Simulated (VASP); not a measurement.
Write the native input for VASP 6.6.1 that does the following.

| Item | Value |
| --- | --- |
| Task | relaxation of cell and atoms |
| Functional | PBE |
| Potentials or basis | VASP PAW PBE potentials, release 64 (Si, Ge_d) |
| Cutoff | 600 eV |
| k mesh | 18 × 18 × 4 |
| Occupations | gaussian, width 0.1 eV |
| Spin | no spin polarisation |
| Dipole correction | no |
| Further INCAR settings | ALGO = Normal; EDIFF = 1e-06; IBRION = 2; EDIFFG = -0.01; NSW = 100; ISIF = 3 |

The structure of Si5Ge lies in POSCAR:

```
Si5Ge
1.0
    2.8592084173      0.0000000000      0.0000000000
   -1.4296042086      2.4761471241      0.0000000000
    0.0000000000      0.0000000000     13.5244638180
Si Ge
5 1
Direct
    0.6666666667      0.3333333333      0.6520568451
    0.3333333333      0.6666666667      0.7980151936
    0.6666666667      0.3333333333      0.2019848064
    0.3333333333      0.6666666667      0.3479431549
    0.0000000000      0.0000000000      0.5000000000
    0.0000000000      0.0000000000      0.0000000000
```

These files were run (other wordings do the same):

INCAR

```
SYSTEM = Si5Ge
PREC     = Accurate       ! precision mode
ENCUT    = 600            ! plane-wave cutoff, eV
EDIFF    = 1E-6           ! SCF threshold, eV
ISMEAR   = 0              ! smearing method
SIGMA    = 0.1            ! smearing width, eV
LREAL    = .FALSE.        ! projectors in reciprocal space
LASPH    = .TRUE.         ! aspherical terms in the spheres
NELM     = 100            ! most SCF steps
ALGO     = Normal         ! electronic algorithm
ISIF     = 3              ! what is computed and relaxed
LWAVE    = .FALSE.        ! write WAVECAR
LCHARG   = .FALSE.        ! write CHGCAR
GGA      = PE             ! functional
IBRION   = 2              ! ionic algorithm
NSW      = 100            ! ionic steps
EDIFFG   = -0.01          ! ionic threshold
```

KPOINTS

```
Automatic mesh
0
G
  18 18 4
  0 0 0
```

Potentials or basis: VASP PAW PBE potentials, release 64 (Si, Ge_d).

Command:

```bash
$ cat potpaw_PBE.64/Si/POTCAR potpaw_PBE.64/Ge_d/POTCAR > POTCAR
$ mpirun -np 1 vasp_std > vasp.out
```

It gave:

| Property | Result |
| --- | --- |
| Relaxed volume | 15.60 Å³/atom |
| Relaxed cell | a = 2.865 Å, b = 2.865 Å, c = 13.166 Å, α = 90.00°, β = 90.00°, γ = 120.00° |
| Space group after relaxing (to 0.1 Å) | P-3m1 (No. 164) |
| Energy gained by relaxing | 15.7 meV/atom |
| Ionic steps | 13 |
| Pressure after relaxing | -0.1 GPa |

Caveat: the highest band isn't always empty, so the run may have too few bands.

It took 66 min on 1 thread of AMD EPYC 7R13, on a shared host, peak memory 0.48 GiB.

A closer look at the VASP input:

There is a warning in the output of the VASP run above:

```
Your highest band is occupied at some k-points! Unless you are
performing a calculation for an insulator or semiconductor, without
unoccupied bands, you have included TOO FEW BANDS!! Please increase
the parameter NBANDS in file INCAR to ensure that the highest band
is unoccupied at all k-points. It is always recommended to include
a few unoccupied bands to accelerate the convergence of
molecular-dynamics runs (even for insulators or semiconductors),
since the presence of unoccupied bands improves wavefunction
prediction and helps to suppress 'band-crossings'.
```

With 21 bands the highest one wasn't always empty. A run without an empty band can't tell whether further states should be occupied, and if they should, its results are off.

So the calculation was run again with this line in the INCAR, and nothing else changed:

```
NBANDS = 30
```

The warning no longer appears.

|  | first run | second run |
| --- | --- | --- |
| relaxed volume per atom (Å³) | 15.60 | 15.57 |
| relaxed length of the first cell vector (Å) | 2.865 | 2.862 |
| relaxed length of the third cell vector (Å) | 13.166 | 13.170 |

Here the values hardly move, which could only be known by checking.

Both runs used VASP 6.6.1, the later one in a build with local bug fixes. The second took 26 min on one core of an Intel Xeon 6975P-C, on a shared host.
